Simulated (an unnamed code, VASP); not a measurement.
# SiTe2 in two plane-wave programs, part 2 of 2

Wanted: the spread between two codes on one cell, functional and k mesh. The cell is taken from a series of runs on this material, whose earlier steps may have relaxed, scaled, displaced or heated it; both programs get it as it stands.

VASP 6.6.1 and the unnamed code.

So far: Set-up; the unnamed code: zone-centre phonons, PBEsol.

### 3. VASP: zone-centre phonons, PBEsol

Level of this step: PBEsol; plane waves and PAW (Si, Te) (VASP).

The same cell, functional, mesh and smearing now go to VASP, with its own data sets.

Lines of VASP's logs that name or quote its potential files are left out.

INCAR reads:

```
SYSTEM = SiTe2
PREC = Accurate
ENCUT = 500
EDIFF = 1E-08
NELM = 120
ISMEAR = 1
SIGMA = 0.2
LREAL = .FALSE.
ALGO = Normal
GGA = PS
NBANDS = 14
LORBIT = 11
LWAVE = .FALSE.
LCHARG = .FALSE.
ISIF = 2
LDIPOL = .TRUE.
IDIPOL = 3
DIPOL = 0.5 0.5 0.329
LVHAR = .TRUE.
IBRION = 8
LASPH = .TRUE.
GGA_COMPAT = .FALSE.
NELMDL = -8
KPAR = 2
```

POSCAR reads:

```
SiTe2
1.0
    3.6274177137      0.0000000000      0.0000000000
   -1.8137088568      3.2385937012      0.0000000000
    0.0000000000      0.0000000000     30.4240000000
Si Te
1 2
Direct
    0.0000000000      0.0000000000      0.3286878780
    0.3307418820      0.6614837639      0.3822324040
    0.6692581180      0.3385162361      0.2751433520
```

KPOINTS reads:

```
Automatic mesh
0
Gamma
15 15 1
0 0 0
```

The projector-augmented-wave data sets are Si and Te (PBE family, release 64).

Run with:

```bash
mpirun -np 2 vasp_std
```

Numbers of over 12 decimals in the logs are rounded to 6 here.

Output:

```text
[banner, memory and clock lines left out]
running    2 mpi-ranks, on    1 nodes
 distrk:  each k-point on    1 cores,    2 groups
 distr:  one band on    1 cores,    1 groups

 POSCAR found type information on POSCAR SiTe
 POSCAR found :  2 types and       3 ions
|                                                                             |
|               ----> ADVICE to this user running VASP <----                  |
|                                                                             |
|     You enforced a specific xc type in the INCAR file but a different       |
|     [... a line on the potential file left out ...]
|     I HOPE YOU KNOW WHAT YOU ARE DOING!                                     |
|                                                                             |

 LDA part: xc-table for (Slater+PW92), standard interpolation
 POSCAR, INCAR and KPOINTS ok, starting setup
 FFT: planning ... GRIDC
 FFT: planning ... GRID_SOFT
 FFT: planning ... GRID
 WAVECAR not read
 entering main loop
       N       E                     dE             d eps       ncg     rms          rms(c)
DAV:   1     0.105374494857E+03    0.10537E+03   -0.42888E+03  1792   0.732E+02
DAV:   2    -0.251080352902E+01   -0.10789E+03   -0.10035E+03  3104   0.126E+02
DAV:   3    -0.124846323704E+02   -0.99738E+01   -0.97761E+01  2426   0.482E+01
DAV:   4    -0.127746997095E+02   -0.29007E+00   -0.28892E+00  2374   0.102E+01
DAV:   5    -0.127862740814E+02   -0.11574E-01   -0.11573E-01  2920   0.217E+00
DAV:   6    -0.127864069663E+02   -0.13288E-03   -0.13288E-03  2688   0.194E-01
DAV:   7    -0.127864116642E+02   -0.46978E-05   -0.46977E-05  2962   0.333E-02
DAV:   8    -0.127864117848E+02   -0.12063E-06   -0.12060E-06  2734   0.389E-03    0.101E+01
DAV:   9    -0.126739986908E+02    0.11241E+00   -0.10506E-01  2338   0.221E+00    0.548E+00
DAV:  10    -0.126414044647E+02    0.32594E-01   -0.74224E-02  2416   0.156E+00    0.571E-01
DAV:  11    -0.126406464790E+02    0.75799E-03   -0.87591E-03  2356   0.594E-01    0.320E-01
DAV:  12    -0.126404996909E+02    0.14679E-03   -0.96271E-04  2804   0.183E-01    0.165E-01
DAV:  13    -0.126401524159E+02    0.34728E-03   -0.62280E-04  2356   0.135E-01    0.129E-01
DAV:  14    -0.126402825918E+02   -0.13018E-03   -0.67365E-05  2254   0.552E-02    0.305E-02
[...]
DAV:  22    -0.126407425100E+02   -0.47843E-05   -0.10885E-07  2284   0.999E-04    0.523E-04
DAV:  23    -0.126407448851E+02   -0.23751E-05   -0.31036E-08  2326   0.509E-04    0.371E-04
DAV:  24    -0.126407462349E+02   -0.13498E-05   -0.14738E-08  2088   0.350E-04    0.285E-04
DAV:  25    -0.126407470135E+02   -0.77863E-06   -0.63288E-09  2028   0.263E-04    0.103E-04
DAV:  26    -0.126407472858E+02   -0.27226E-06   -0.11324E-09  1724   0.147E-04    0.106E-04
DAV:  27    -0.126407473283E+02   -0.42528E-07    0.36740E-10  1922   0.568E-05    0.663E-05
DAV:  28    -0.126407473576E+02   -0.29282E-07    0.53073E-10  1526   0.460E-05    0.301E-05
DAV:  29    -0.126407473595E+02   -0.19421E-08    0.66166E-10  1868   0.192E-05
   1 F= -.12640747E+02 E0= -.12641027E+02  d E =0.838251E-03
 Linear response reoptimize wavefunctions to high precision
DAV:   1    -0.126407473613E+02   -0.17467E-08    0.67919E-10  1484   0.122E-05
DAV:   2    -0.126407473613E+02   -0.17280E-10    0.68677E-10  1988   0.606E-06
 Linear response DOF=           6
 Linear response progress:
  Degree of freedom:   1/  6
       N       E                     dE             d eps       ncg     rms          rms(c)
RMM:   1    -0.186298035592E-01   -0.18630E-01    0.11147E-02  4325   0.833E-01
RMM:   2    -0.163301801980E-01    0.22996E-02   -0.13463E-03  2891   0.208E-01    0.974E-02
RMM:   3    -0.163625876434E-01   -0.32407E-04   -0.74686E-05  2914   0.521E-02    0.545E-02
RMM:   4    -0.164436897559E-01   -0.81102E-04   -0.34752E-05  2886   0.301E-02    0.548E-03
RMM:   5    -0.164329619688E-01    0.10728E-04   -0.15807E-06  3097   0.775E-03    0.230E-03
RMM:   6    -0.164248295560E-01    0.81324E-05   -0.18124E-07  3156   0.227E-03    0.914E-04
RMM:   7    -0.164254640069E-01   -0.63445E-06   -0.11730E-08  3090   0.767E-04    0.250E-04
RMM:   8    -0.164261078314E-01   -0.64382E-06    0.11230E-09  3237   0.219E-04    0.609E-05
RMM:   9    -0.164261579730E-01   -0.50142E-07    0.80202E-09  3070   0.108E-04    0.409E-05
RMM:  10    -0.164261721324E-01   -0.14159E-07    0.96023E-09  3369   0.338E-05    0.511E-06
RMM:  11    -0.164261740703E-01   -0.19379E-08   -0.70470E-10  3236   0.160E-05    0.207E-06
 first order change of Fermi-energy  -0.27298E-03
 force on displaced ion       1 direction 1 :  -4.539   0.000   0.000
 Linear response progress:
  Degree of freedom:   2/  6
       N       E                     dE             d eps       ncg     rms          rms(c)
RMM:   1    -0.190751145516E-01   -0.19075E-01    0.12191E-02  4420   0.847E-01
RMM:   2    -0.165682787558E-01    0.25068E-02   -0.14127E-03  2904   0.213E-01    0.101E-01
RMM:   3    -0.165996614656E-01   -0.31383E-04   -0.91558E-05  3047   0.547E-02    0.567E-02
RMM:   4    -0.166729757061E-01   -0.73314E-04   -0.40548E-05  3137   0.290E-02    0.166E-02
RMM:   5    -0.166725742584E-01    0.40145E-06   -0.94047E-06  3135   0.122E-02    0.410E-03
RMM:   6    -0.166597094655E-01    0.12865E-04   -0.88889E-07  3199   0.477E-03    0.104E-03
[...]
RMM:   6    -0.288465719633E-01   -0.27302E-04   -0.43234E-06  3204   0.118E-02    0.163E-02
RMM:   7    -0.288880390424E-01   -0.41467E-04   -0.28702E-06  3280   0.799E-03    0.222E-03
RMM:   8    -0.288914389942E-01   -0.34000E-05   -0.11923E-07  3288   0.172E-03    0.122E-03
[... 9 lines left out ...]
RMM:  18    -0.289164585650E-01    0.88597E-07   -0.15641E-08  3318   0.212E-05    0.458E-06
RMM:  19    -0.289164478634E-01    0.10702E-07   -0.14054E-08  3089   0.116E-05    0.148E-06
RMM:  20    -0.289164498276E-01   -0.19641E-08   -0.92703E-09  2959   0.818E-06    0.753E-07
 first order change of Fermi-energy   0.26381E-01
 force on displaced ion       1 direction 3 :  -0.000  -0.545  -4.859
 Linear response progress:
  Degree of freedom:   4/  6
       N       E                     dE             d eps       ncg     rms          rms(c)
RMM:   1    -0.399819536487E-01   -0.39982E-01    0.29636E-02  7594   0.103E+00
RMM:   2    -0.394480401778E-01    0.53391E-03   -0.20303E-03  5148   0.275E-01    0.691E-02
RMM:   3    -0.395036029431E-01   -0.55563E-04   -0.12650E-04  5177   0.659E-02    0.498E-02
RMM:   4    -0.395700697960E-01   -0.66467E-04   -0.18745E-05  5330   0.261E-02    0.144E-02
RMM:   5    -0.395957514812E-01   -0.25682E-04   -0.88882E-07  5442   0.850E-03    0.332E-03
RMM:   6    -0.395913189368E-01    0.44325E-05   -0.70928E-08  5618   0.251E-03    0.586E-04
RMM:   7    -0.395903263816E-01    0.99256E-06    0.52605E-08  5803   0.726E-04    0.303E-04
RMM:   8    -0.395902537791E-01    0.72603E-07    0.34421E-08  5715   0.270E-04    0.118E-04
RMM:   9    -0.395906241502E-01   -0.37037E-06    0.19159E-08  5820   0.160E-04    0.247E-05
RMM:  10    -0.395906024244E-01    0.21726E-07    0.36082E-08  5952   0.552E-05    0.988E-06
RMM:  11    -0.395905918255E-01    0.10599E-07    0.28892E-09  5766   0.221E-05    0.548E-06
RMM:  12    -0.395906018750E-01   -0.10050E-07    0.14942E-09  6118   0.110E-05    0.145E-06
RMM:  13    -0.395906064984E-01   -0.46234E-08   -0.13493E-09  5222   0.865E-06    0.242E-07
 first order change of Fermi-energy  -0.81944E-04
 force on displaced ion       2 direction 1 :  -2.848   0.010  -0.003
 Linear response progress:
  Degree of freedom:   5/  6
       N       E                     dE             d eps       ncg     rms          rms(c)
RMM:   1    -0.408998972986E-01   -0.40900E-01    0.31319E-02  4332   0.105E+00
RMM:   2    -0.402620796667E-01    0.63782E-03   -0.20399E-03  2931   0.279E-01    0.710E-02
RMM:   3    -0.403247171022E-01   -0.62637E-04   -0.12898E-04  2970   0.680E-02    0.512E-02
RMM:   4    -0.403912510640E-01   -0.66534E-04   -0.22149E-05  3089   0.271E-02    0.170E-02
RMM:   5    -0.404255185751E-01   -0.34268E-04   -0.67817E-06  3176   0.121E-02    0.512E-03
RMM:   6    -0.404195723779E-01    0.59462E-05   -0.12642E-06  3105   0.474E-03    0.236E-03
RMM:   7    -0.404163808573E-01    0.31915E-05   -0.10906E-07  3208   0.157E-03    0.504E-04
RMM:   8    -0.404159672389E-01    0.41362E-06   -0.68576E-09  3287   0.453E-04    0.240E-04
RMM:   9    -0.404161447191E-01   -0.17748E-06   -0.31424E-10  3247   0.197E-04    0.395E-05
RMM:  10    -0.404161520934E-01   -0.73743E-08    0.51455E-09  3323   0.793E-05    0.225E-05
 first order change of Fermi-energy  -0.33153E-01
 force on displaced ion       2 direction 2 :  -0.000  -2.872  -0.178
 Linear response progress:
  Degree of freedom:   6/  6
       N       E                     dE             d eps       ncg     rms          rms(c)
RMM:   1    -0.901540237945E-01   -0.90154E-01    0.12762E-01  5168   0.147E+00
RMM:   2    -0.794539727396E-01    0.10700E-01   -0.69480E-03  3222   0.531E-01    0.218E-01
RMM:   3    -0.767533423170E-01    0.27006E-02   -0.83978E-03  3605   0.289E-01    0.186E-01
[... 7 lines left out ...]
RMM:  11    -0.746800311188E-01   -0.19832E-04   -0.10698E-06  3282   0.264E-03    0.357E-04
RMM:  12    -0.746803785495E-01   -0.34743E-06   -0.14844E-08  3435   0.547E-04    0.301E-04
RMM:  13    -0.746827713376E-01   -0.23928E-05   -0.23445E-07  3464   0.106E-03    0.186E-04
RMM:  14    -0.746825637054E-01    0.20763E-06   -0.17693E-07  3474   0.577E-04    0.941E-05
[...]
RMM:  19    -0.746787702828E-01    0.17412E-06   -0.85952E-08  3407   0.296E-05    0.502E-06
RMM:  20    -0.746787470122E-01    0.23271E-07   -0.49615E-08  3316   0.169E-05    0.337E-06
RMM:  21    -0.746788052466E-01   -0.58234E-07   -0.63531E-09  3310   0.147E-05    0.225E-06
RMM:  22    -0.746788403594E-01   -0.35113E-07   -0.16756E-08  2891   0.846E-06    0.127E-06
RMM:  23    -0.746789299285E-01   -0.89569E-07    0.36137E-10  3146   0.929E-06    0.950E-07
RMM:  24    -0.746789403805E-01   -0.10452E-07   -0.15815E-09  2532   0.738E-06    0.969E-07
RMM:  25    -0.746789655949E-01   -0.25214E-07    0.65870E-11  2826   0.769E-06    0.283E-07
RMM:  26    -0.746789709849E-01   -0.53901E-08   -0.15363E-09  2451   0.710E-06    0.159E-07
 first order change of Fermi-energy   0.96930E+00
 force on displaced ion       2 direction 3 :  -0.000  -0.165 -10.475
 Linear response finished
```

OUTCAR, selected parts (step 3):

```text
ion  position               nearest neighbor table
   1  0.000  0.000  0.329-   3 2.67   2 2.67   3 2.67   2 2.67   3 2.69   2 2.69
   2  0.331  0.661  0.382-   1 2.67   1 2.67   1 2.69
   3  0.669  0.339  0.275-   1 2.67   1 2.67   1 2.69

  LATTYP: Found a base centered orthorhombic cell.
 ALAT       =     3.6274177137
 B/A-ratio  =     1.7856193892
 C/A-ratio  =     8.3872336745

 Subroutine GETGRP returns: Found  4 space group operations
 (whereof  2 operations were pure point group operations)

The static configuration has the point symmetry C_1h.
 The point group associated with its full space group is C_2h.

 Found     64 irreducible k-points:

   k-points           NKPTS =     64   k-points in BZ     NKDIM =     64   number of bands    NBANDS=     14

   dimension x,y,z NGX =    28 NGY =   28 NGZ =  224
   dimension x,y,z NGXF=    56 NGYF=   56 NGZF=  448

   ENCUT  =  500.0 eV  36.75 Ry    6.06 a.u.   6.61  6.77 55.47*2*pi/ulx,y,z

   NELECT =      16.0000    total number of electrons

 k-points in reciprocal lattice and weights: Automatic mesh
   0.00000000  0.00000000  0.00000000       0.004
   0.06666667  0.00000000  0.00000000       0.018
   0.13333333  0.00000000  0.00000000       0.018
   0.20000000  0.00000000  0.00000000       0.018
   0.26666667  0.00000000  0.00000000       0.018
   0.33333333 -0.00000000  0.00000000       0.018
   0.40000000  0.00000000  0.00000000       0.018
   0.46666667  0.00000000  0.00000000       0.018
   0.00000000  0.06666667  0.00000000       0.009
[...]
0.00000000  0.46666667  0.00000000       0.009
   0.06666667  0.46666667  0.00000000       0.009

 dipolmoment           0.000000      0.000000      0.000000 electrons x Angstroem

 average (electrostatic) potential at core
       1 -91.9899       2 -96.3054       3 -96.3054

  Total        1.4151441      1.1282969      0.1213027      0.0000000     -0.0054325     -0.0000000
  in kB        6.3436747      5.0578231      0.5437641      0.0000000     -0.0243524     -0.0000000
  external PRESSURE =       3.9817540 kB  Pullay stress =       0.0000000 kB

  energy-cutoff  :      500.00
  volume of cell :      357.41
      direct lattice vectors                 reciprocal lattice vectors
     3.627417714  0.000000000  0.000000000     0.275678204  0.154387999  0.000000000
    -1.813708857  3.238593701  0.000000000     0.000000000  0.308775997  0.000000000
     0.000000000  0.000000000 30.424000000     0.000000000  0.000000000  0.032868788

 POSITION                                       TOTAL-FORCE (eV/Angst)
 -----------------------------------------------------------------------------------
      0.00000      0.00000     10.00000         0.000000      0.000000      0.000000
      0.00000      2.14228     11.62904        -0.000000     -0.001707      0.038459
      1.81371      1.09632      8.37096         0.000000      0.001707     -0.038459
 -----------------------------------------------------------------------------------
    total drift:                               -0.000000      0.000000      0.000004

 Eigenvectors and eigenvalues of the dynamical matrix
 ----------------------------------------------------

   1 f  =    8.402866 THz    52.796765 2PiTHz  280.289446 cm-1    34.751447 meV
             X         Y         Z           dx          dy          dz
      0.000000  0.000000 10.000000     0.000000    0.163204    0.793199
      0.000000  2.142277 11.629039    -0.000000   -0.038884   -0.413023
      1.813709  1.096317  8.370961    -0.000000   -0.038884   -0.413023

   2 f  =    6.621404 THz    41.603506 2PiTHz  220.866249 cm-1    27.383912 meV
             X         Y         Z           dx          dy          dz
      0.000000  0.000000 10.000000     0.949140    0.000000   -0.000000
      0.000000  2.142277 11.629039    -0.222635   -0.000000    0.000000
      1.813709  1.096317  8.370961    -0.222635   -0.000000    0.000000

   3 f  =    6.360230 THz    39.962503 2PiTHz  212.154435 cm-1    26.303786 meV
             X         Y         Z           dx          dy          dz
      0.000000  0.000000 10.000000     0.000000   -0.934628    0.118661
      0.000000  2.142277 11.629039    -0.000000    0.218764   -0.091310
      1.813709  1.096317  8.370961    -0.000000    0.218764   -0.091310

   4 f  =    4.499634 THz    28.272033 2PiTHz  150.091630 cm-1    18.608982 meV
             X         Y         Z           dx          dy          dz
      0.000000  0.000000 10.000000    -0.000000   -0.000000    0.000000
      0.000000  2.142277 11.629039    -0.000000   -0.004478   -0.707093
      1.813709  1.096317  8.370961     0.000000    0.004478    0.707093

   5 f  =    2.630210 THz    16.526099 2PiTHz   87.734371 cm-1    10.877671 meV
             X         Y         Z           dx          dy          dz
      0.000000  0.000000 10.000000     0.000000    0.000000    0.000000
      0.000000  2.142277 11.629039    -0.000000   -0.707093    0.004478
      1.813709  1.096317  8.370961     0.000000    0.707093   -0.004478

   6 f  =    2.561992 THz    16.097471 2PiTHz   85.458858 cm-1    10.595543 meV
             X         Y         Z           dx          dy          dz
      0.000000  0.000000 10.000000    -0.000000   -0.000000   -0.000000
      0.000000  2.142277 11.629039     0.707107   -0.000000    0.000000
      1.813709  1.096317  8.370961    -0.707107    0.000000   -0.000000

   7 f/i=    0.000081 THz     0.000510 2PiTHz    0.002710 cm-1     0.000336 meV
             X         Y         Z           dx          dy          dz
      0.000000  0.000000 10.000000     0.314854    0.000000   -0.000000
      0.000000  2.142277 11.629039     0.671143    0.000000   -0.000000
      1.813709  1.096317  8.370961     0.671143    0.000000   -0.000000

   8 f/i=    0.002574 THz     0.016173 2PiTHz    0.085859 cm-1     0.010645 meV
             X         Y         Z           dx          dy          dz
      0.000000  0.000000 10.000000    -0.000000    0.314484   -0.000902
      0.000000  2.142277 11.629039    -0.000000    0.671227   -0.001925
      1.813709  1.096317  8.370961    -0.000000    0.671227   -0.001925

   9 f/i=    2.758252 THz    17.330605 2PiTHz   92.005367 cm-1    11.407207 meV
             X         Y         Z           dx          dy          dz
      0.000000  0.000000 10.000000     0.000000    0.030581   -0.597290
      0.000000  2.142277 11.629039    -0.000000   -0.009190   -0.566631
      1.813709  1.096317  8.370961    -0.000000   -0.009190   -0.566631

 ELASTIC MODULI CONTR FROM IONIC RELAXATION (kBar)
 Direction    XX          YY          ZZ          XY          YZ          ZX
 --------------------------------------------------------------------------------
 XX         -24.3528    -14.3266    -60.1450     -0.0000     19.0839      0.0000
 YY         -14.3266    -29.3833    -80.7448     -0.0000    -11.0325     -0.0000
 ZZ         -60.1450    -80.7448   -246.7386     -0.0000     -1.0533     -0.0000
 XY          -0.0000     -0.0000     -0.0000    -10.6915     -0.0000     31.5696
 YZ          19.0839    -11.0325     -1.0533     -0.0000    -38.5999     -0.0000
 ZX           0.0000     -0.0000     -0.0000     31.5696     -0.0000    -93.2180
 --------------------------------------------------------------------------------

 vacuum level on the upper side and lower side of the slab         2.545         2.545
```

Energies printed during the response cycles are not total energies of the cell. The PAW data sets were made with PBE, which is usual practice but a small mismatch for other functionals.

### 4. Side by side

Known differences besides the potentials themselves: the unnamed code cuts the interaction across the vacuum, VASP repeats the sheet with a dipole correction (LDIPOL); the data sets hold 36 valence electrons in the unnamed code (on its PAW soft_1 files) and 16 in VASP; the cutoff is 420 eV in the unnamed code and 500 eV in VASP; the unnamed code makes its cores anew for this functional, VASP keeps those of its PBE data sets. Total energies have different zeros and are not compared.

Compared:

```csv
quantity,unnamed code,VASP,difference
frequency 1 of the sorted lists (cm⁻¹),0.0,-92.0,+92.0
```

That frequency is where the two lists differ most. Here are all the zone-centre modes by rising frequency (cm⁻¹; imaginary ones negative). Three are rigid translations and should lie at zero:

```csv
program,modes
unnamed code,"0.0, 0.0, 0.0, 84.7, 86.7, 149.1, 209.2, 217.5, 306.1"
VASP,"-92.0, -0.1, 0.0, 85.5, 87.7, 150.1, 212.2, 220.9, 280.3"
```

Not compared: the zone-centre modes one by one (VASP has an acoustic mode far from zero). Where the cell holds vacuum, a pressure given here is an average over it and none of the material.

### 5. Outcome

```yaml
difference_in_frequency_1_of_the_sorted_lists_zone_centre_phonons_pbesol: 92 cm⁻¹
```

In words: The difference in frequency 1 of the sorted lists is 92 cm⁻¹ (zone-centre phonons, PBEsol). The data sets hold unlike numbers of valence electrons (36 in the unnamed code and 16 in VASP), so part of the differences may come from the potentials. What causes the difference of the zone-centre phonons, PBEsol pair stays open here. How closely two codes agree says nothing of how well the functional describes the real material.

### A fault in the set-up: the dipole correction in a response run

The input of VASP's phonon run in step 3 combines linear response (IBRION = 8) with the dipole correction (LDIPOL). VASP doesn't warn of that, but in this version the combination can spoil the modes that move atoms along the normal. The modes show it: a free slab can be moved in any direction at no cost, so three of them must be zero, yet only two lie within 10 cm⁻¹ of zero.

The rerun leaves the dipole correction out. Changes to INCAR:

```diff
-LDIPOL = .TRUE.
-IDIPOL = 3
-DIPOL = 0.5 0.5 0.329
-LVHAR = .TRUE.
-KPAR = 2
+KPAR = 8
```

KPAR shares the k points among the ranks. The runs side by side:

| run | LDIPOL |
| --- | --- |
| first run | on |
| rerun | off |
| finite displacements | on |

The modes in cm⁻¹, with imaginary ones negative and each column sorted, so that a row need not be the same vibration throughout:

| no. | first run | rerun | finite displacements | unnamed code, unchanged |
| --- | --- | --- | --- | --- |
| 1 | -92.0 | -0.3 | -0.1 | 0.0 |
| 2 | -0.1 | 0.0 | -0.1 | 0.0 |
| 3 | 0.0 | 0.0 | 0.0 | 0.0 |
| 4 | 85.5 | 85.5 | 85.5 | 84.7 |
| 5 | 87.7 | 87.7 | 87.6 | 86.7 |
| 6 | 150.1 | 150.1 | 150.0 | 149.1 |
| 7 | 212.2 | 212.6 | 212.7 | 209.2 |
| 8 | 220.9 | 220.9 | 220.9 | 217.5 |
| 9 | 280.3 | 309.2 | 309.4 | 306.1 |

Finite displacements (IBRION = 6) are an independent check, and do work with the dipole correction. Row by row, the rerun and that check differ by at most 0.3 cm⁻¹. The first run was on 2 MPI ranks of AMD EPYC 7R43 (Zen 3), shared host. The new runs used another build of VASP 6.6.1, on 8 MPI ranks of AMD EPYC (Zen 3) in a virtual machine, shared host.

Row by row, the first run and the rerun differ most at no. 1 (-92.0 against -0.3 cm⁻¹) and no. 9 (280.3 against 309.2 cm⁻¹). Row by row, the rerun and the unnamed code differ by at most 3.5 cm⁻¹. These values supersede the first ones. Other numbers and conclusions above still rest on the first settings, and may be off too.

[Lines on the potential files, build, host, timing and source positions are cut from VASP's logs without a mark.]

[Logs are printed without paths, hosts, clocks, repeated set-up lines and the standing remarks that a program may print on its own settings, such as how far it seeks lower states.]

[Hosts, paths, dates, database ids (printed as entryN), source tags and the programs' standing remarks are cut or masked in the printed files.]

[VASP runs that did not converge can be left out without a line of their own.]
